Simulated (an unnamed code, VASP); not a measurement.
**One calculation of RbTe4, two programs**

```
CELL_PARAMETERS angstrom
4.37573 0.00000 0.00000
0.00000 4.37573 0.00000
0.00000 0.00000 9.59680
ATOMIC_POSITIONS crystal
Rb 0.50000 0.50000 0.00000
Te 0.50000 0.00000 0.68869
Te 0.00000 0.50000 0.68869
Te 0.50000 0.00000 0.31131
Te 0.00000 0.50000 0.31131
```

Alike in both runs: task relaxation of cell and atoms; functional PBE; dispersion D3(BJ); k mesh 8 × 8 × 4; occupations gaussian, width 0.1 eV; no spin polarisation.

|  | VASP | unnamed code |
| --- | --- | --- |
| version | VASP 6.6.1 | unnamed code |
| potentials or method | VASP PAW PBE potentials, release 64 (Rb_sv, Te) | scalar-relativistic, plane waves, PAW |
| plane-wave cutoff (eV) | 600 | 420 |
| valence electrons in the cell | 33 | 73 |

```tsv
	VASP	unnamed code	unnamed code less VASP
gap on the k mesh at the Fermi level, each at its own relaxed structure (eV)	none	none	-
relaxed volume (Å³/atom)	36.92	36.87	-0.047
relaxed cell length with the largest relative difference (Å)	9.764	9.751	-0.0135
energy change over the relaxation (meV/atom)	-3	-3	+0.1
```

A gap of «none» marks a metal or a gap that the smearing closes. The two sets of potentials don't hold the same shells in valence.

Caveats: the bands computed are all filled at some k points, so no gap is given. Spin-orbit coupling is left out, which matters for the levels of Te.

Cost of the runs:

|  | VASP | unnamed code |
| --- | --- | --- |
| wall time | not given | 89 s |
| run on | 1 core | 1 thread |
| processor | Intel Xeon Platinum 8488C (Sapphire Rapids) | AMD EPYC 7R13 (Zen 3) |
| launch command | `mpirun -np 1 vasp_std > vasp.out` | `dft run input.yaml --threads 1 --pin off --max-ram 2048MiB --backend cpu --events-out ev --progress --plain --runs-dir out` |

Each run was timed once on a host shared with other jobs, which can slow it. The unnamed code's time covers its whole relaxation, of 4 steps. The unnamed code was a development build.

Follow-up:

There is a warning in the output of the VASP run above:

```
Your highest band is occupied at some k-points! Unless you are
performing a calculation for an insulator or semiconductor, without
unoccupied bands, you have included TOO FEW BANDS!! Please increase
the parameter NBANDS in file INCAR to ensure that the highest band
is unoccupied at all k-points. It is always recommended to include
a few unoccupied bands to accelerate the convergence of
molecular-dynamics runs (even for insulators or semiconductors),
since the presence of unoccupied bands improves wavefunction
prediction and helps to suppress 'band-crossings'.
```

With 20 bands the highest one wasn't always empty. A run without an empty band can't tell whether further states should be occupied, and if they should, its results are off.

So the calculation was run again with this line in the INCAR, all else as before:

```
NBANDS = 28
```

The warning no longer appears.

|  | first run | second run |
| --- | --- | --- |
| relaxed volume per atom (Å³) | 36.92 | 36.90 |
| relaxed length of the third cell vector (Å) | 9.764 | 9.762 |

Here the values hardly move, which could only be known by checking.

Both runs used VASP 6.6.1, the later one in a build with local bug fixes.
